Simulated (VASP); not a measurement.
# PbS (Galena) (Fm-3m) in VASP: G0W0 quasiparticle levels with LDA

Aim: the G0W0 quasiparticle levels of PbS (Galena) with LDA.

Everything below comes from runs of VASP 6.6.1. Logs are shortened: lines on timing, memory, paths and dates and some standing lists are left out, and cuts for length are marked.

### 1 The cell of the first run

It takes space group Fm-3m (No. 225, cubic). The conventional cell has a = 5.941 Å, b = 5.941 Å, c = 5.941 Å, α = 90.00°, β = 90.00°, γ = 90.00°. Within 3.9 Å of Pb (site symmetry m-3m) lie 6 S at 2.97 Å. Within 3.9 Å of S (site symmetry m-3m) lie 6 Pb at 2.97 Å.

### 2 G0W0 quasiparticle levels, LDA

The input, POSCAR:

```
PbS
1.0
    0.0000000000      2.9705683257      2.9705683257
    2.9705683257      0.0000000000      2.9705683257
    2.9705683257      2.9705683257      0.0000000000
Pb S
1 1
Direct
    0.0000000000      0.0000000000      0.0000000000
    0.5000000000      0.5000000000      0.5000000000
```

The input, INCAR.step1:

```
SYSTEM = PbS
PREC = Accurate ; ENCUT = 500
EDIFF = 1E-8 ; ISMEAR = 0
SIGMA = 0.01 ; LREAL = .FALSE.
LASPH = .TRUE. ; NELM = 60
ALGO = Normal ; LWAVE = .TRUE.
LCHARG = .FALSE. ; GGA = CA
```

The input, INCAR.step2:

```
SYSTEM = PbS
PREC = Accurate ; ENCUT = 500
EDIFF = 1E-8 ; ISMEAR = 0
SIGMA = 0.01 ; LREAL = .FALSE.
LASPH = .TRUE. ; NELM = 1
ALGO = Exact ; LWAVE = .TRUE.
LCHARG = .FALSE. ; GGA = CA
NBANDS = 41 ; LOPTICS = .TRUE.
ISTART = 1
```

The input, INCAR.step3:

```
SYSTEM = PbS
PREC = Accurate ; ENCUT = 500
EDIFF = 1E-8 ; ISMEAR = 0
SIGMA = 0.01 ; LREAL = .FALSE.
LASPH = .TRUE. ; ALGO = EVGW0
LWAVE = .FALSE. ; LCHARG = .FALSE.
GGA = CA ; NELMGW = 1
NBANDS = 41 ; ENCUTGW = 60
NOMEGA = 48 ; PRECFOCK = Fast
ISTART = 1 ; NBANDSGW = 19
```

The input, KPOINTS:

```
Automatic mesh
0
G
  4 4 4
  0 0 0
```

Potentials or basis: VASP PAW LDA potentials, release 64 (Pb_d_GW, S_GW).

Command:

```sh
> cat potpaw_LDA.64/Pb_d_GW/POTCAR potpaw_LDA.64/S_GW/POTCAR > POTCAR
> cp INCAR.step1 INCAR
> mpirun -np 1 vasp_std > vasp.out
> cp INCAR.step2 INCAR
> mpirun -np 1 vasp_std > vasp.out
> cp INCAR.step3 INCAR
> mpirun -np 1 vasp_std > vasp.out
```

OUTCAR:

```text
SYSTEM = PbS
   PREC = Accurate
   ENCUT = 500
   EDIFF = 1E-8
   ISMEAR = 0
   LREAL = .FALSE.
   LASPH = .TRUE.
   GGA = CA
   NELMGW = 1
   ENCUTGW = 60
   PRECFOCK = Fast
   ISTART = 1

 ion  position               nearest neighbor table
   1  0.000  0.000  0.000-
   2  0.500  0.500  0.500-

  LATTYP: Found a face centered cubic cell.
 ALAT       =     5.9411366514

  Lattice vectors:

 A1 = (   0.0000000000,   2.9705683257,   2.9705683257)
 A2 = (   2.9705683257,   0.0000000000,   2.9705683257)
 A3 = (   2.9705683257,   2.9705683257,   0.0000000000)

Analysis of symmetry for initial positions (statically):
=====================================================================
 Subroutine PRICEL returns:
 Original cell was already a primitive cell.

 Routine SETGRP: Setting up the symmetry group for a
 face centered cubic supercell.

 Subroutine GETGRP returns: Found 48 space group operations
 (whereof 48 operations were pure point group operations)
 out of a pool of 48 trial point group operations.

The static configuration has the point symmetry O_h .

Analysis of symmetry for dynamics (positions and initial velocities):
=====================================================================
 Subroutine PRICEL returns:
 Original cell was already a primitive cell.

 Routine SETGRP: Setting up the symmetry group for a
 face centered cubic supercell.

 Subroutine GETGRP returns: Found 48 space group operations
 (whereof 48 operations were pure point group operations)
 out of a pool of 48 trial point group operations.

The dynamic configuration has the point symmetry O_h .

 Subroutine INISYM returns: Found 48 space group operations
 (whereof 48 operations are pure point group operations),
 and found     1 'primitive' translations

----------------------------------------------------------------------------------------

                                     Primitive cell

  volume of cell :      52.4262

  direct lattice vectors                    reciprocal lattice vectors
     0.000000000  2.970568326  2.970568326    -0.168317960  0.168317960  0.168317960
     2.970568326  0.000000000  2.970568326     0.168317960 -0.168317960  0.168317960
     2.970568326  2.970568326  0.000000000     0.168317960  0.168317960 -0.168317960

  length of vectors
     4.201018014  4.201018014  4.201018014     0.291535258  0.291535258  0.291535258

  position of ions in fractional coordinates (direct lattice)
     0.000000000  0.000000000  0.000000000
     0.500000000  0.500000000  0.500000000

  ion indices of the primitive-cell ions
   primitive index   ion index
                 1           1
                 2           2

----------------------------------------------------------------------------------------

 KPOINTS: Automatic mesh

Automatic generation of k-mesh.
 Grid dimensions read from file:
 generate k-points for:    4    4    4

 Generating k-lattice:

  Cartesian coordinates                     Fractional coordinates (reciprocal lattice)
    -0.042079490  0.042079490  0.042079490     0.250000000  0.000000000  0.000000000
     0.042079490 -0.042079490  0.042079490     0.000000000  0.250000000  0.000000000
     0.042079490  0.042079490 -0.042079490     0.000000000  0.000000000  0.250000000

  Length of vectors
     0.072883815  0.072883815  0.072883815

  Shift w.r.t. Gamma in fractional coordinates (k-lattice)
     0.000000000  0.000000000  0.000000000

 Subroutine IBZKPT returns following result:
 ===========================================

 Found      8 irreducible k-points:

 Following reciprocal coordinates:
            Coordinates               Weight
  0.000000  0.000000  0.000000      1.000000
  0.250000  0.000000  0.000000      8.000000
  0.500000  0.000000  0.000000      4.000000
  0.250000  0.250000  0.000000      6.000000
  0.500000  0.250000  0.000000     24.000000
 -0.250000  0.250000  0.000000     12.000000
  0.500000  0.500000  0.000000      3.000000
 -0.250000  0.500000  0.250000      6.000000
   k-points           NKPTS =      8   k-points in BZ     NKDIM =     64   number of bands    NBANDS=     41
   number of dos      NEDOS =    301   number of ions     NIONS =      2
   total plane-waves  NPLWV =  32768
   dimension x,y,z NGX =    32 NGY =   32 NGZ =   32
   dimension x,y,z NGXF=    64 NGYF=   64 NGZF=   64
   ions per type =               1   1
   NGX,Y,Z   is equivalent  to a cutoff of  12.66, 12.66, 12.66 a.u.
   NGXF,Y,Z  is equivalent  to a cutoff of  25.33, 25.33, 25.33 a.u.
 SYSTEM =  PbS
   PREC   = accura    normal or accurate (medium, high low for compatibility)
   ISTART =      1    job   : 0-new  1-cont  2-samecut
   ICHARG =      0    charge: 1-file 2-atom 10-const
   ISPIN  =      1    spin polarized calculation?
   LNONCOLLINEAR =      F non collinear calculations
   LSORBIT =      F    spin-orbit coupling
   LASPH  =      T    aspherical Exc in radial PAW
   ENCUT  =  500.0 eV  36.75 Ry    6.06 a.u.   7.66  7.66  7.66*2*pi/ulx,y,z
   NELM   =     60;   NELMIN=  2; NELMDL=  0     # of ELM steps
   EDIFF  = 0.1E-07   stopping-criterion for ELM
   LREAL  =      F    real-space projection
   EDIFFG = 0.1E-06   stopping-criterion for IOM
   NSW    =      0    number of steps for IOM
   IBRION =     -1    ionic relax: 0-MD 1-quasi-New 2-CG
   NFREE  =      0    steps in history (QN), initial steepest desc. (CG)
   ISIF   =      0    stress and relaxation
   ISYM   =      3    0-nonsym 1-usesym 2-fastsym
   POTIM  = 0.5000    time-step for ionic-motion
   TEBEG  =    0.0;   TEEND  =   0.0 temperature during run
   PSTRESS=    0.0 pullay stress
   NELECT =      22.0000    total number of electrons
   NUPDOWN=      -1.0000    fix difference up-down
   EMIN   =  10.00;   EMAX   =-10.00  energy-range for DOS
   EFERMI =   0.00;   METHOD = LEGACY
   ISMEAR =     0;   SIGMA  =   0.01  broadening in eV -4-tet -1-fermi 0-gaus
   EFERMI_NEDOS =   21; number of points for ismear=-14 and -15
   IALGO  =     38    algorithm
   IMIX   =      4    mixing-type and parameters
     AMIX     =   0.40;   BMIX     =  1.00
     AMIX_MAG =   1.60;   BMIX_MAG =  1.00
  volume/ion in A,a.u.               =      26.21       176.89
  Fermi-wavevector in a.u.,A,eV,Ry     =   1.225649  2.316141 20.438888  1.502216
  Thomas-Fermi vector in A             =   2.360679
   LORBIT       =      0    0 simple, 1 ext, 2 COOP (PROOUT), +10 PAW based schemes
   GGA     = CA    functional components
   LHFCALC =     T    Hartree Fock is set to
   PRECFOCK=fast      Normal, Fast or Accurate (Low or Medium for compatibility)
   ENCUT4O =  -1.0   cutoff for four orbital integrals eV
   NKREDX  =     1    reduce k-point grid by
   NKREDY  =     1    reduce k-point grid by
   NKREDZ  =     1    reduce k-point grid by
   AEXX    =    1.0000 exact exchange contribution
   HFSCREEN=    0.0000 screening length (either q_TF or 0.3 A-1)
   HFSCREENC=   0.0000 screening length for correlation (either q_TF or 0.3 A-1)
   ENCUTFOCK=  -1.0 apply spherical cutoff to Coloumb kernel
   IVDW    =     0    specifies the selected vdW correction
   LEPSILON=     F    determine dielectric tensor
   LRPA    =     F    only Hartree local field effects (RPA)
   LRPAFORCE           =     F    calculate RPA forces
   ENCUTGW             =  60.0    cutoff for response function in eV
   ENCUTGWSOFT         =  48.0    soft cutoff for Coulomb kernel in GW response function in eV
   ENCUTLF             =  -1.0    cutoff for local field effects
   NELMGW              =     1    number of iterations in solving QP/BSE equation
   NELMHF              =     1    number of iterations in the inner HF iteration
   NKREDLFX            =     1    NKREDLFY  =   1   NKREDLFZ  =   1
 non-spin polarized calculation
 Gauss-broadening in eV      SIGMA  =   0.01
  energy-cutoff  :      500.00
  volume of cell :       52.43
 maximum number of plane-waves:      1363
 NGX is ok and might be reduce to    32
  NGX = 18; NGY = 18; NGZ = 18
   NGX = 15   NGY = 15   NGZ = 15
 maximum number of plane-waves:        64
 NGX is ok and might be reduce to    14

 QP shifts <psi_nk| G(iteration)W_0 |psi_nk>: iteration 1
 for sc-GW calculations column KS-energies equals QP-energies in previous step
 and V_xc(KS)=  KS-energies - (<T + V_ion + V_H > + <T+V_H+V_ion>^1  + <V_x>^1)

 k-point   1 :       0.0000    0.0000    0.0000
  band No.  KS-energies  QP-energies   sigma(KS)   V_xc(KS)     V^pw_x(r,r')   Z            occupation Imag(sigma)

      1    -135.2981    -163.6336     -29.8157       6.2320     -36.1242       0.7861       2.0000       1.1832
      2     -13.2277     -21.6182     -20.2504      -9.8286     -25.1833       0.8051       2.0000       1.1102
      3     -13.2277     -21.6182     -20.2504      -9.8286     -25.1833       0.8051       2.0000       1.1102
      4     -13.2277     -21.6182     -20.2504      -9.8286     -25.1833       0.8051       2.0000       1.1102
      5     -13.2187     -21.6218     -20.3102      -9.8739     -25.2938       0.8052       2.0000       1.1355
      6     -13.2187     -21.6218     -20.3102      -9.8739     -25.2938       0.8052       2.0000       1.1355
[... 11 lines left out ...]
     18      11.9445      12.9688      -5.8608      -7.0670      -1.7882       0.8492       0.0000      -0.9051
     19      12.5125      13.7018      -8.9094     -10.3237      -5.1512       0.8410       0.0000      -0.9242

 k-point   2 :       0.2500    0.0000    0.0000
  band No.  KS-energies  QP-energies   sigma(KS)   V_xc(KS)     V^pw_x(r,r')   Z            occupation Imag(sigma)

      1    -135.2980    -163.6485     -29.8157       6.2330     -36.1242       0.7864       2.0000       1.1832
      2     -13.2361     -21.6305     -20.2784      -9.8636     -25.2562       0.8060       2.0000       1.1411
      3     -13.2361     -21.6305     -20.2784      -9.8636     -25.2562       0.8060       2.0000       1.1411
      4     -13.2257     -21.6185     -20.2484      -9.8280     -25.1820       0.8054       2.0000       1.1128
      5     -13.2025     -21.6165     -20.2968      -9.8452     -25.2426       0.8050       2.0000       1.1144
      6     -13.2025     -21.6165     -20.2968      -9.8452     -25.2426       0.8050       2.0000       1.1144
[... 11 lines left out ...]
     18      15.1796      16.5160      -7.1378      -8.7012      -2.9882       0.8548       0.0000      -1.1519
     19      15.4882      17.1492      -8.8392     -10.7891      -4.6825       0.8518       0.0000      -1.2447
[... 96 lines left out ...]
      1    -135.2979    -163.6506     -29.8157       6.2333     -36.1241       0.7865       2.0000       1.1832
      2     -13.3732     -21.4228     -19.9745      -9.9807     -25.1279       0.8055       2.0000       1.2808
      3     -13.2540     -21.6188     -20.2063      -9.8205     -25.1425       0.8054       2.0000       1.1167
      4     -13.1923     -21.6206     -20.3448      -9.8777     -25.3264       0.8052       2.0000       1.1334
      5     -13.1653     -21.6083     -20.3311      -9.8393     -25.2618       0.8047       2.0000       1.1019
      6     -13.1653     -21.6083     -20.3311      -9.8393     -25.2618       0.8047       2.0000       1.1019
[... 11 lines left out ...]
     18      15.5830      17.6008      -8.4396     -10.8355      -4.1664       0.8422       0.0000      -1.2071
     19      15.7808      17.1536      -8.1534      -9.7522      -4.0267       0.8587       0.0000      -1.1553

 k-point   8 :      -0.2500    0.5000    0.2500
  band No.  KS-energies  QP-energies   sigma(KS)   V_xc(KS)     V^pw_x(r,r')   Z            occupation Imag(sigma)

      1    -135.2980    -163.6442     -29.8157       6.2330     -36.1242       0.7863       2.0000       1.1832
      2     -13.3287     -21.4711     -20.0636      -9.9567     -25.1761       0.8056       2.0000       1.2449
      3     -13.2170     -21.6292     -20.3179      -9.8806     -25.3108       0.8060       2.0000       1.1510
      4     -13.2110     -21.6144     -20.2661      -9.8298     -25.1998       0.8052       2.0000       1.1097
      5     -13.2110     -21.6144     -20.2661      -9.8298     -25.1998       0.8052       2.0000       1.1097
      6     -13.1653     -21.6081     -20.3317      -9.8393     -25.2619       0.8047       2.0000       1.1019
[... 11 lines left out ...]
     18      15.5709      17.6120      -8.4214     -10.8455      -4.1516       0.8420       0.0000      -1.2006
     19      16.2067      18.1267      -9.0753     -11.3362      -4.9603       0.8492       0.0000      -1.1979
```

It took 4.8 min on 1 thread of Intel Xeon Platinum 8175M at 2.50GHz (Skylake/Cascade Lake), shared host; peak memory 0.57 GiB.

Results:

```yaml
Band_gap_on_the_k_mesh_mean-field_level: 0.22 eV, direct
Quasiparticle_gap: 1.05 eV
Least_direct_quasiparticle_gap: 1.05 eV
```

Mean-field levels at points of the mesh, in eV from the valence-band top:
```
           k point  band 9  band 10  band 11  band 12  band 13  band 14
(0.00, 0.00, 0.00)   -2.14    -2.14    -2.14     5.06     5.06     5.06
(0.50, 0.00, 0.00)   -1.73    -1.73     0.00     0.22     1.84     1.84
(0.50, 0.50, 0.00)   -5.22    -3.43    -3.43     3.74     5.45     5.54
```

Caveat: the k points lie up to 0.46 Å⁻¹ apart; screening cutoff and mesh are small and nothing is extrapolated, so the quasiparticle values aren't converged; spin-orbit coupling is left out, which moves the levels of the heavy elements. A k mesh can miss the band edges.

Refining the calculation:

There is a warning in the output of the VASP run above:

```
Automatic setting of frequency mesh for GW failed. Frequency mesh
properly not suitable for determining QP energies. Consider
increasing number of kpoints.
```

The frequency grid, with NOMEGA = 48 and OMEGAMAX left to VASP, is too coarse for a Kohn–Sham gap of 0.22 eV. The warning speaks of k-points, but it appears when OMEGAMAX/NOMEGA is more than about half the Kohn–Sham gap, and a denser frequency grid ends it on the same k mesh.

So the calculation was run again with these lines in the INCAR, all else as before:

```
NOMEGA = 304
OMEGAMAX = 30
```

The warning no longer appears. A third run, with NOMEGA = 464, tests whether that is enough.

|  | first run | second run | third run |
| --- | --- | --- | --- |
| quasiparticle gap (eV) | 1.05 | 0.39 | 0.38 |

The coarse grid made the gap 0.66 eV wider than the second run's. Refining further moves it by only 0.01 eV, so about 0.38 eV is the value to keep from these settings. The k mesh, the bands and the response cutoff are unchanged, so this says nothing about their convergence.

All runs used VASP 6.6.1, the later ones in a build with local bug fixes that don't change this comparison. The second took 143 s on one core of an Intel Xeon Platinum 8375C, on a shared host.
